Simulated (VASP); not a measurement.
**Au: a series in biaxial strain in the (001) plane**

Wanted: the elastic response of Au to biaxial strain in the (001) plane, with a fit that predicts a row left out.

Method: r2SCAN; plane waves and PAW (Au), in the first sound run; inputs show where later runs differ, in VASP 6.6.1.

Most raw output is cut from this account.

## 1. The structure

The structure is cubic, space group Fm-3m (No. 225). Conventional cell: a = 4.080 Å, b = 4.080 Å, c = 4.080 Å, α = 90.00°, β = 90.00°, γ = 90.00°. Nearest to Au lie 12 Au at 2.88 Å.

Coordinates:

```
Au
1.0
     0.00000    2.04000    2.04000
     2.04000    0.00000    2.04000
     2.04000    2.04000    0.00000
Au
1
Direct
  0.00000 0.00000 0.00000
```

## 2. Relax the crystal, r2SCAN

The series starts from the cell that this level prefers, so that zero strain is near zero stress.

This step took 2 runs in a row; the last is shown.

Level: r2SCAN; plane waves and PAW (Au).

File INCAR:

```
SYSTEM = Au
PREC = Accurate
ENCUT = 450
EDIFF = 1E-07
NELM = 120
ISMEAR = 1
SIGMA = 0.15
LREAL = .FALSE.
ALGO = Normal
METAGGA = R2SCAN
LASPH = .TRUE.
NBANDS = 11
LORBIT = 11
LWAVE = .FALSE.
LCHARG = .FALSE.
KPAR = 8
IBRION = 2
NSW = 40
ISIF = 3
EDIFFG = -0.005
POTIM = 0.4
```

File POSCAR:

```
Au
1.0
    0.0000000000      2.0637895624      2.0637895624
    2.0637895624      0.0000000000      2.0637895624
    2.0637895624      2.0637895624      0.0000000000
Au
1
Direct
    0.0000000000      0.0000000000      0.0000000000
```

File KPOINTS:

```
Automatic mesh
0
Gamma
25 25 25
0 0 0
```

The projector-augmented-wave data sets are Au (PBE family, release 64).

Launch:

```console
> mpirun -np 8 vasp_std
```

Run time: 22 s. Hardware: 8 MPI ranks of Intel Xeon Platinum 8488C (Sapphire Rapids), shared host; peak memory 1.4 GiB.

Numbers from this step:

```
energy(sigma→0) of the program : -50.5941 eV
stress, compression positive   : xx, yy, zz -0.02, -0.02, -0.02 GPa
volume                         : 17.580 Å³
ionic steps                    : 1
```

## 3. Strain along the normal, r2SCAN

One member in full: the plane is strained by -2 %, and the strain along the normal is moved by secant steps until the normal stress is under 0.012 GPa or five steps are spent; the atoms relax at each step.

This step took 4 runs, each at a new trial strain with the atoms of the one before; the last is shown.

Level: r2SCAN; plane waves and PAW (Au).

Changes to INCAR since step 2:

```diff
@@ -15,7 +15,7 @@
 LCHARG = .FALSE.
-KPAR = 8
-IBRION = 2
-NSW = 40
-ISIF = 3
-EDIFFG = -0.005
-POTIM = 0.4
+KPAR = 2
+IBRION = 1
+NSW = 25
+ISIF = 2
+EDIFFG = -0.004
+POTIM = 0.3
```

File POSCAR:

```
Au
1.0
    0.0000000000      2.0225137710      2.1379228810
    2.0225137710      0.0000000000      2.1379228810
    2.0225137710      2.0225137710      0.0000000000
Au
1
Direct
    0.0000000000      0.0000000000      0.0000000000
```

KPOINTS is that of step 2.

Launch:

```console
> mpirun -np 2 vasp_std
```

Wall time 3 min (2 MPI ranks); peak memory 0.55 GiB; 5.7 min of CPU time.

Numbers from this step:

```
energy(sigma→0) of the program : -50.5929 eV
stress, compression positive   : xx, yy, zz 1.40, 1.40, 0.00 GPa
ionic steps                    : 1
```

## 4. The whole series

The other members went through these steps as far as the tables show, with the same cutoff and, step by step, the same mesh; 30 runs are not shown. The session took 3.2 core hours (wall time by ranks) on a shared machine.

```tsv
in-plane strain (%)	strain along the normal (%)	in-plane stress, tension positive (GPa)	energy above the unstrained row, extrapolated to no smearing (meV/atom)
-2.000	3.592	-1.402	1.273
-1.500	2.779	-0.725	0.105
-1.000	1.970	-0.133	-0.291
-0.500	1.034	?	?
0	-0.007	0.007	0.000
0.500	-1.035	-0.059	-0.087
1.000	-1.978	0.029	-0.172
1.500	-2.872	0.176	-0.135
2.000	-3.699	0.442	0.113
```

## 5. Stress from the known rows

Fitting a parabola to the 8 known rows (e: strain in %) gives stress = − 0.1084 e² + 0.3525 e − 0.03035 in GPa; the residuals are 0.19 GPa r.m.s.

For the withheld row, e = -0.5, the fit gives -0.234 GPa.

## 6. Checking the prediction

The calculation gives 0.095 GPa, so the prediction is 0.329 GPa too low, within twice the residual of the fit.

A cubic through all rows gives a slope of stress over strain of -3 GPa at zero strain, with a standard error of 5 GPa, and the curvature of the energy gives -22 GPa for the same modulus. The stress scatters too much for these rows to fix the modulus or the ratio of the strains; the cause was not tested.

## 7. What came out

```
error of the predicted stress : -0.329 GPa
biaxial modulus               : not fixed by these rows
```

**Reading.** These are static values: temperature and zero-point motion are left out. In a metal the slopes also depend on mesh and smearing, which were held through the series.

## Correction: too coarse a k mesh for gold's stiffness

The series has a 25×25×25 mesh. That is ample for the volume, but this strain is nearly a pure shear, against which gold is soft. The stresses are then so small that the error of sampling the Fermi surface, which changes as the strain moves states across it, is as large as they are.

The reruns have denser meshes. Each takes two single points, with the unstrained crystal stretched and compressed by 1 % along the normal alone. Their stresses along and across it give the cubic crystal's bulk modulus B and its shear modulus G for that direction, and the biaxial modulus is 18BG/(3B + 4G). Changes from the first run's INCAR to the rerun's:

```diff
-KPAR = 2
+KPAR = 4
-IBRION = 1
-NSW = 25
-EDIFFG = -0.004
-POTIM = 0.3
```

The rerun's KPOINTS:

```
Automatic mesh
0
Gamma
62 62 62
0 0 0
```

KPAR sets how the ranks divide the work, and VASP may round the number of bands up to suit it. Started by `mpirun -np 8 vasp_std`, the last run ends with:

```text
DAV:  11    -0.505951950041E+02    0.41569E-04   -0.15116E-04432692   0.996E-02    0.599E-03
DAV:  12    -0.505951948038E+02    0.20031E-06   -0.14867E-06467856   0.120E-02    0.200E-03
DAV:  13    -0.505951947622E+02    0.41614E-07   -0.11881E-07406780   0.318E-03
   1 F= -.50595195E+02 E0= -.50595212E+02  d E =0.526827E-04
```

The runs side by side (the first runs are the series' rows at ±1 %):

| run | k mesh | biaxial modulus (GPa) | ratio of the strains | wall time |
| --- | --- | --- | --- | --- |
| first runs | 25×25×25 | 8 | -1.97 | 5.7 min on 2 ranks, 2 runs |
| the same again | 25×25×25 | 8 | -1.97 | 4.1 min on 2 ranks, 2 runs |
| test | 32×32×32 | 80 | -1.66 | 8.9 min on 2 ranks, 2 runs |
| test | 38×38×38 | 40 | -1.83 | 5.6 min on 4 ranks, 2 runs |
| test | 44×44×44 | 36 | -1.85 | 13 min on 4 ranks, 2 runs |
| test | 50×50×50 | 45 | -1.81 | 17 min on 4 ranks, 2 runs |
| test | 56×56×56 | 58 | -1.75 | 18 min on 8 ranks, 2 runs |
| rerun | 62×62×62 | 64 | -1.72 | 25 min on 8 ranks, 2 runs |

The series hasn't fully settled: over its last three rows the biaxial modulus still varies by 19 GPa and the ratio of the strains still varies by 0.08, so the rerun is uncertain by about that much. The first runs were on 2 MPI ranks of Intel Xeon Platinum 8488C (Sapphire Rapids), shared host. The later ones used another build of VASP 6.6.1, on AMD EPYC (Zen 3 and Zen 4) in virtual machines on shared hosts, so their times compare only roughly.

The biaxial modulus goes from 8 to 64 GPa and the ratio of the strains goes from -1.97 to -1.72 (-12.7 %). The stresses and energies of the first series, and any modulus or ratio taken from them, are spoilt by the mesh and aren't gold's.

Each row was also run again on the 62×62×62 mesh, with its free strain moved until the stress in that direction was at most 0.008 GPa (17 single points, 19 core hours). Stresses are along the imposed strain, tension positive, and energies are above the row of zero strain:

| imposed strain (%) | free strain, first (%) | again | stress, first (GPa) | again | energy, first (meV/atom) | again |
| --- | --- | --- | --- | --- | --- | --- |
| -2.00 | 3.60 | 3.48 | -1.40 | -1.69 | 1.27 | 3.34 |
| -1.50 | 2.79 | 2.61 | -0.73 | -1.15 | 0.11 | 1.74 |
| -1.00 | 1.98 | 1.75 | -0.13 | -0.69 | -0.29 | 0.75 |
| -0.50 | 1.04 | 0.87 | 0.10 | -0.33 | -0.13 | 0.19 |
| 0.00 | 0.00 | 0.00 | 0.01 | 0.00 | 0.00 | 0.00 |
| 0.50 | -1.03 | -0.86 | -0.06 | 0.30 | -0.09 | 0.19 |
| 1.00 | -1.97 | -1.73 | 0.03 | 0.52 | -0.17 | 0.68 |
| 1.50 | -2.86 | -2.61 | 0.18 | 0.69 | -0.14 | 1.34 |
| 2.00 | -3.69 | -3.48 | 0.44 | 0.83 | 0.11 | 2.16 |

[Lines on the potential files, build, host, timing and source positions are cut from VASP's logs without a mark.]

[Logs are printed without paths, hosts, clocks, repeated set-up lines and the standing remarks that a program may print on its own settings, such as how far it seeks lower states.]

[Hosts, paths, dates, database ids (printed as entryN), source tags and the programs' standing remarks are cut or masked in the printed files.]

[In band tables of VASP the shares of atoms and orbitals are scaled to a sum of 1 inside the atoms' spheres.]
